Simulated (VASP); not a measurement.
# TePb in VASP: notebook, part 2 of 2

VASP 6.6.1. Earlier steps stand in the parts before.

### Step 3. Dielectric tensor, r2SCAN (uniaxial z strain +1.0%)

The input, INCAR:

```
ALGO = Normal
EDIFF = 1E-8
ENCUT = 520
ISIF = 2
ISMEAR = 0
LASPH = T
LCALCEPS = T
LCHARG = F
LMIXTAU = T
LREAL = F
LWAVE = F
METAGGA = R2SCAN
NELM = 80
PREC = Accurate
SIGMA = 0.01
```

The input, KPOINTS:

```
k-points
0
Gamma
  6 6 6
```

The input, POSCAR:

```
TePb
1.0
    0.0000000000      3.2678368488      3.3005152173
    3.2678368488      0.0000000000      3.3005152173
    3.2678368488      3.2678368488      0.0000000000
Pb Te
1 1
Direct
    0.0000000000      0.0000000000      0.0000000000
    0.5000000000      0.5000000000      0.5000000000
```

Potentials or basis: VASP PAW PBE potentials, release 64 (Pb_d, Te).

Command:

```bash
$ cat potpaw_PBE.64/Pb_d/POTCAR potpaw_PBE.64/Te/POTCAR > POTCAR
$ mpirun -np 1 vasp_std > vasp.out
```

OUTCAR:

```text
EDIFF = 1E-8
   ENCUT = 520
   ISIF = 2
   ISMEAR = 0
   LASPH = T
   LREAL = F
   METAGGA = R2SCAN
   NELM = 80
   PREC = Accurate

 ion  position               nearest neighbor table
   1  0.000  0.000  0.000-   2 3.27   2 3.27   2 3.27   2 3.27   2 3.30   2 3.30
   2  0.500  0.500  0.500-   1 3.27   1 3.27   1 3.27   1 3.27   1 3.30   1 3.30

  LATTYP: Found a body centered tetragonal cell.
 ALAT       =     4.6214191912
 C/A-ratio  =     1.4283556980

  Lattice vectors:

 A1 = (  -3.2678368488,   0.0000000000,   3.3005152173)
 A2 = (   3.2678368488,   0.0000000000,   3.3005152173)
 A3 = (   0.0000000000,   3.2678368488,  -3.3005152173)

Analysis of symmetry for initial positions (statically):
=====================================================================
 Subroutine PRICEL returns:
 Original cell was already a primitive cell.

 Routine SETGRP: Setting up the symmetry group for a
 body centered tetragonal supercell.

 Subroutine GETGRP returns: Found 16 space group operations
 (whereof 16 operations were pure point group operations)
 out of a pool of 16 trial point group operations.

The static configuration has the point symmetry D_4h.

Analysis of symmetry for dynamics (positions and initial velocities):
=====================================================================
 Subroutine PRICEL returns:
 Original cell was already a primitive cell.

 Routine SETGRP: Setting up the symmetry group for a
 body centered tetragonal supercell.

 Subroutine GETGRP returns: Found 16 space group operations
 (whereof 16 operations were pure point group operations)
 out of a pool of 16 trial point group operations.

The dynamic configuration has the point symmetry D_4h.

 Subroutine INISYM returns: Found 16 space group operations
[... 561 lines left out ...]
     11   10000.0000      0.00000
     12   10000.0000      0.00000
     13   10000.0000      0.00000
     14   10000.0000      0.00000

 [... further k-points ...]

------------------------ aborting loop because EDIFF is reached ----------------------------------------

            Ionic dipole moment: p[ion]=(   -19.60702   -19.60702   -19.80309 ) |e| Angst

 Total electronic dipole moment: p[elc]=(     0.00057     0.00057     0.07900 ) |e| Angst

 MACROSCOPIC STATIC DIELECTRIC TENSOR (including local field effects)
 ------------------------------------------------------
          21.872847     0.000000     0.000000
           0.000000    21.872847     0.000000
           0.000000     0.000000    21.279494
 ------------------------------------------------------

 PIEZOELECTRIC TENSOR (including local field effects) (e Angst)
          XX          YY          ZZ          XY          YZ          ZX
  --------------------------------------------------------------------------------
  x     0.00000     0.00000     0.00000     0.00000     0.00000     0.00000
  y     0.00000     0.00000     0.00000     0.00000     0.00000     0.00000
  z     0.00000     0.00000     0.00000     0.00000     0.00000     0.00000

 PIEZOELECTRIC TENSOR (including local field effects) (C/m^2)
          XX          YY          ZZ          XY          YZ          ZX
  --------------------------------------------------------------------------------
  x     0.00000     0.00000     0.00000     0.00000     0.00000     0.00000
  y     0.00000     0.00000     0.00000     0.00000     0.00000     0.00000
  z     0.00000     0.00000     0.00000     0.00000     0.00000     0.00000

 BORN EFFECTIVE CHARGES (including local field effects) (in |e|, cummulative output)
 ---------------------------------------------------------------------------------
 ion    1
    1     5.71126     0.00000     0.00000
    2     0.00000     5.71126     0.00000
    3    -0.00000    -0.00000     5.49298
 ion    2
    1    -5.71126    -0.00000    -0.00000
    2    -0.00000    -5.71126     0.00000
    3     0.00000     0.00000    -5.49298

  FORCE on cell =-STRESS in cart. coord.  units (eV):
  Direction    XX          YY          ZZ          XY          YZ          ZX
  --------------------------------------------------------------------------------------
  -------------------------------------------------------------------------------------
  Total       -0.0356584     -0.0356584     -0.4772163      0.0000000      0.0000000      0.0000000
  in kB       -0.8104759     -0.8104759    -10.8465946      0.0000000      0.0000000      0.0000000
  external PRESSURE =      -4.1558488 kB  Pullay stress =       0.0000000 kB

 VOLUME and BASIS-vectors are now :
 -----------------------------------------------------------------------------
  energy-cutoff  :      520.00
  volume of cell :       70.49
      direct lattice vectors                 reciprocal lattice vectors
     0.000000000  3.267836849  3.300515217    -0.153006415  0.153006415  0.151491500
     3.267836849  0.000000000  3.300515217     0.153006415 -0.153006415  0.151491500
     3.267836849  3.267836849  0.000000000     0.153006415  0.153006415 -0.151491500

 POSITION                                       TOTAL-FORCE (eV/Angst)
 -----------------------------------------------------------------------------------
      0.00000      0.00000      0.00000        -0.000000     -0.000000      0.000000
      3.26784      3.26784      3.30052         0.000000      0.000000      0.000000
 -----------------------------------------------------------------------------------
    total drift:                               -0.000000      0.000000      0.000000

  FREE ENERGIE OF THE ION-ELECTRON SYSTEM (eV)
  ---------------------------------------------------
  free  energy   TOTEN  =       -82.7045170933 eV

  energy  without entropy=      -82.7045170933  energy(sigma->0) =      -82.70451709
```

stdout:

```text
POSCAR found type information on POSCAR PbTe
 POSCAR found :  2 types and       2 ions
 scaLAPACK will be used
 -----------------------------------------------------------------------------
[... 111 lines left out ...]
 p_tot=( -0.196E+02 -0.195E+02 -0.198E+02 )
dp_tot=(  0.517E-03  0.621E-01  0.506E-03 )  diag[e(oo)]=(    ---   16.94541    ---   )
 p_tot=( -0.196E+02 -0.195E+02 -0.198E+02 )
dp_tot=(  0.529E-03  0.678E-01  0.528E-03 )  diag[e(oo)]=(    ---   18.39820    ---   )
 p_tot=( -0.196E+02 -0.195E+02 -0.198E+02 )
dp_tot=(  0.537E-03  0.721E-01  0.543E-03 )  diag[e(oo)]=(    ---   19.49665    ---   )
 p_tot=( -0.196E+02 -0.195E+02 -0.198E+02 )
dp_tot=(  0.544E-03  0.753E-01  0.553E-03 )  diag
```

It took 56 min on 1 thread of Intel Xeon Platinum 8488C (Sapphire Rapids), shared host; peak memory 0.58 GiB.

What came out:

```yaml
Band_gap_on_the_k_mesh: 1.11 eV
Electronic_dielectric_tensor_diagonal: 21.87, 21.87, 21.28
Born_charges_mean_of_the_diagonal: Pb +5.64; Te -5.64 e
```

Electronic dielectric tensor:
```
21.87  0.00  0.00
 0.00 21.87  0.00
 0.00  0.00 21.28
```

Born effective charge tensors (e):
atom 1, Pb
```
5.71 0.00 0.00
0.00 5.71 0.00
0.00 0.00 5.49
```
atom 2, Te
```
-5.71  0.00  0.00
 0.00 -5.71  0.00
 0.00  0.00 -5.49
```

Dipole moments of the cell (e·Å, modulo the quantum; the electronic one includes what the last applied field induces): ionic -19.607, -19.607, -19.803; electronic 0.001, 0.001, 0.079

Caveat: the cell differs from its parent crystal (uniaxial z strain +1.0%); the PAW data sets were made with another functional, which shifts forces and pressure a little; spin-orbit coupling is left out, which moves the levels of the heavy elements.

### Step 4. Dielectric tensor, r2SCAN

This run uses another cell than the first one, of 34.90 Å³/atom.

The input, INCAR:

```
ALGO = Normal ; EDIFF = 1E-8
ENCUT = 520 ; ISIF = 2
ISMEAR = 0 ; LASPH = T
LCALCEPS = T ; LCHARG = F
LMIXTAU = T ; LREAL = F
LWAVE = F ; METAGGA = R2SCAN
NELM = 60 ; PREC = Accurate
SIGMA = 0.01
```

KPOINTS is that of step 3.

The input, POSCAR:

```
TePb
1.0
    0.0000000000      3.2678368488      3.2678368488
    3.2678368488      0.0000000000      3.2678368488
    3.2678368488      3.2678368488      0.0000000000
Pb Te
1 1
Direct
    0.0000000000      0.0000000000      0.0000000000
    0.5000000000      0.5000000000      0.5000000000
```

Potentials or basis: VASP PAW PBE potentials, release 64 (Pb_d, Te).

Command:

```bash
$ cat potpaw_PBE.64/Pb_d/POTCAR potpaw_PBE.64/Te/POTCAR > POTCAR
$ mpirun -np 1 vasp_std > vasp.out
```

OUTCAR:

```text
EDIFF = 1E-8
   ENCUT = 520
   ISIF = 2
   ISMEAR = 0
   LASPH = T
   LREAL = F
   METAGGA = R2SCAN
   NELM = 60
   PREC = Accurate

 ion  position               nearest neighbor table
   1  0.000  0.000  0.000-   2 3.27   2 3.27   2 3.27   2 3.27   2 3.27   2 3.27
   2  0.500  0.500  0.500-   1 3.27   1 3.27   1 3.27   1 3.27   1 3.27   1 3.27

  LATTYP: Found a face centered cubic cell.
 ALAT       =     6.5356736976

  Lattice vectors:

 A1 = (   0.0000000000,   3.2678368488,   3.2678368488)
 A2 = (   3.2678368488,   0.0000000000,   3.2678368488)
 A3 = (   3.2678368488,   3.2678368488,   0.0000000000)

Analysis of symmetry for initial positions (statically):
=====================================================================
 Subroutine PRICEL returns:
 Original cell was already a primitive cell.

 Routine SETGRP: Setting up the symmetry group for a
 face centered cubic supercell.

 Subroutine GETGRP returns: Found 48 space group operations
 (whereof 48 operations were pure point group operations)
[... 597 lines left out ...]

 PIEZOELECTRIC TENSOR (including local field effects) (C/m^2)
          XX          YY          ZZ          XY          YZ          ZX
  --------------------------------------------------------------------------------
  x     0.00000     0.00000     0.00000     0.00000     0.00000     0.00000
  y     0.00000     0.00000     0.00000     0.00000     0.00000     0.00000
  z     0.00000     0.00000     0.00000     0.00000     0.00000     0.00000

 BORN EFFECTIVE CHARGES (including local field effects) (in |e|, cummulative output)
 ---------------------------------------------------------------------------------
 ion    1
    1     5.64679     0.00000     0.00000
    2     0.00000     5.64679     0.00000
    3     0.00000    -0.00000     5.64679
 ion    2
    1    -5.64679    -0.00000    -0.00000
    2    -0.00000    -5.64679    -0.00000
    3    -0.00000     0.00000    -5.64679

  FORCE on cell =-STRESS in cart. coord.  units (eV):
  Direction    XX          YY          ZZ          XY          YZ          ZX
  --------------------------------------------------------------------------------------
  -------------------------------------------------------------------------------------
  Total       -0.0065020     -0.0065020     -0.0065020      0.0000000     -0.0000000      0.0000000
  in kB       -0.1492599     -0.1492599     -0.1492599      0.0000000     -0.0000000      0.0000000
  external PRESSURE =      -0.1492599 kB  Pullay stress =       0.0000000 kB

 VOLUME and BASIS-vectors are now :
 -----------------------------------------------------------------------------
  energy-cutoff  :      520.00
  volume of cell :       69.79
      direct lattice vectors                 reciprocal lattice vectors
     0.000000000  3.267836849  3.267836849    -0.153006415  0.153006415  0.153006415
     3.267836849  0.000000000  3.267836849     0.153006415 -0.153006415  0.153006415
     3.267836849  3.267836849  0.000000000     0.153006415  0.153006415 -0.153006415

 POSITION                                       TOTAL-FORCE (eV/Angst)
 -----------------------------------------------------------------------------------
      0.00000      0.00000      0.00000        -0.000000      0.000000      0.000000
      3.26784      3.26784      3.26784         0.000000     -0.000000     -0.000000
 -----------------------------------------------------------------------------------
    total drift:                               -0.000000      0.000000      0.000000

  FREE ENERGIE OF THE ION-ELECTRON SYSTEM (eV)
  ---------------------------------------------------
  free  energy   TOTEN  =       -82.7068083013 eV

  energy  without entropy=      -82.7068083013  energy(sigma->0) =      -82.70680830
```

stdout:

```text
POSCAR found type information on POSCAR PbTe
 POSCAR found :  2 types and       2 ions
 scaLAPACK will be used
 -----------------------------------------------------------------------------
[... 111 lines left out ...]
 p_tot=( -0.196E+02 -0.196E+02 -0.196E+02 )
dp_tot=(  0.503E-03  0.542E-01  0.501E-03 )  diag[e(oo)]=(    ---   15.06188    ---   )
 p_tot=( -0.196E+02 -0.195E+02 -0.196E+02 )
dp_tot=(  0.539E-03  0.618E-01  0.539E-03 )  diag[e(oo)]=(    ---   17.02884    ---   )
 p_tot=( -0.196E+02 -0.195E+02 -0.196E+02 )
dp_tot=(  0.559E-03  0.674E-01  0.559E-03 )  diag[e(oo)]=(    ---   18.48696    ---   )
 p_tot=( -0.196E+02 -0.195E+02 -0.196E+02 )
dp_tot=(  0.571E-03  0.717E-01  0.571E-03 )  diag
```

Wall time 46 min (1 thread of Intel Xeon Platinum 8488C (Sapphire Rapids), shared host); peak memory 0.45 GiB.

What came out:

| Quantity | Value |
| --- | --- |
| Band gap on the k mesh | 1.09 eV |
| Electronic dielectric tensor (diagonal) | 21.97 |
| Born charges (mean of the diagonal) | Pb +5.65; Te -5.65 e |

Electronic dielectric tensor:
```
21.97  0.00  0.00
 0.00 21.97  0.00
 0.00  0.00 21.97
```

Born effective charge tensors (e):
atom 1, Pb
```
5.65 0.00 0.00
0.00 5.65 0.00
0.00 0.00 5.65
```
atom 2, Te
```
-5.65  0.00  0.00
 0.00 -5.65  0.00
 0.00  0.00 -5.65
```

Dipole moments of the cell (e·Å, modulo the quantum; the electronic one includes what the last applied field induces): ionic -19.607, -19.607, -19.607; electronic 0.001, 0.001, 0.081

Caveat: the PAW data sets were made with another functional, which shifts forces and pressure a little; spin-orbit coupling is left out, which moves the levels of the heavy elements. A k mesh can miss the band edges.

### Step 5. Overview

```csv
cell,gap on the mesh (eV)
"a = 4.598, b = 4.598, c = 4.621 Å, angles 59.8, 59.8, 60.3°, 2 atoms",1.07
"a = 4.645, b = 4.645, c = 4.621 Å, angles 60.2, 60.2, 59.7°, 2 atoms",1.11
"a = 4.621 Å, angles 60.0°, 2 atoms",1.09
```

Alike in all rows: task dielectric tensor; level r2SCAN; potentials or basis VASP PAW PBE potentials, release 64 (Pb_d, Te); no spin polarisation; k mesh 6 × 6 × 6; cutoff (eV) 520; smearing gaussian 0.01 eV.

Caveats: the PAW data sets were made with another functional, which shifts forces and pressure a little; spin-orbit coupling is left out, which moves the levels of the heavy elements.

Absolute energies hang on the potentials; compare differences alone.

A closer look at the VASP input:

The output of some of the VASP runs behind these results holds a warning:

```
One or more components of EFIELD_PEAD are too large for comfort. In
all probability, you are too near to the onset of Zener tunneling.
Possible SOLUTIONS:
) Choose a smaller electric field.
) Use a less dense grid of k-points.
```

The finite field is too strong for this gap and k mesh. Near the onset of Zener tunnelling the polarised state is no longer stable, and the response needn't be linear. A weaker field also needs a tight EDIFF, as the signal shrinks with it.

Each run in the table below was done again with the change shown and all else as before. The warning no longer appears. No other runs are compared here.

| run | change | quantity | first run | second run |
| --- | --- | --- | --- | --- |
| TePb, r2SCAN, 6×6×6 mesh, input cell of 34.90 Å³ per atom | EFIELD_PEAD default → 0.002 0.002 0.002 | largest Born charge in size, mean of the diagonal (e) | 5.65 | 5.69 |
| TePb, r2SCAN, 6×6×6 mesh, input cell of 35.25 Å³ per atom | EFIELD_PEAD default → 0.002 0.002 0.002 | largest Born charge in size, mean of the diagonal (e) | 5.64 | 5.68 |

The weaker fields' signals are nearer the noise of the electronic convergence, so the differences are a guide to the uncertainty rather than corrections.

All runs used VASP 6.6.1, the later ones in a build with local bug fixes that don't change this comparison. The second runs took 26 min to 40 min each on one core of an Intel Xeon, on a shared host.
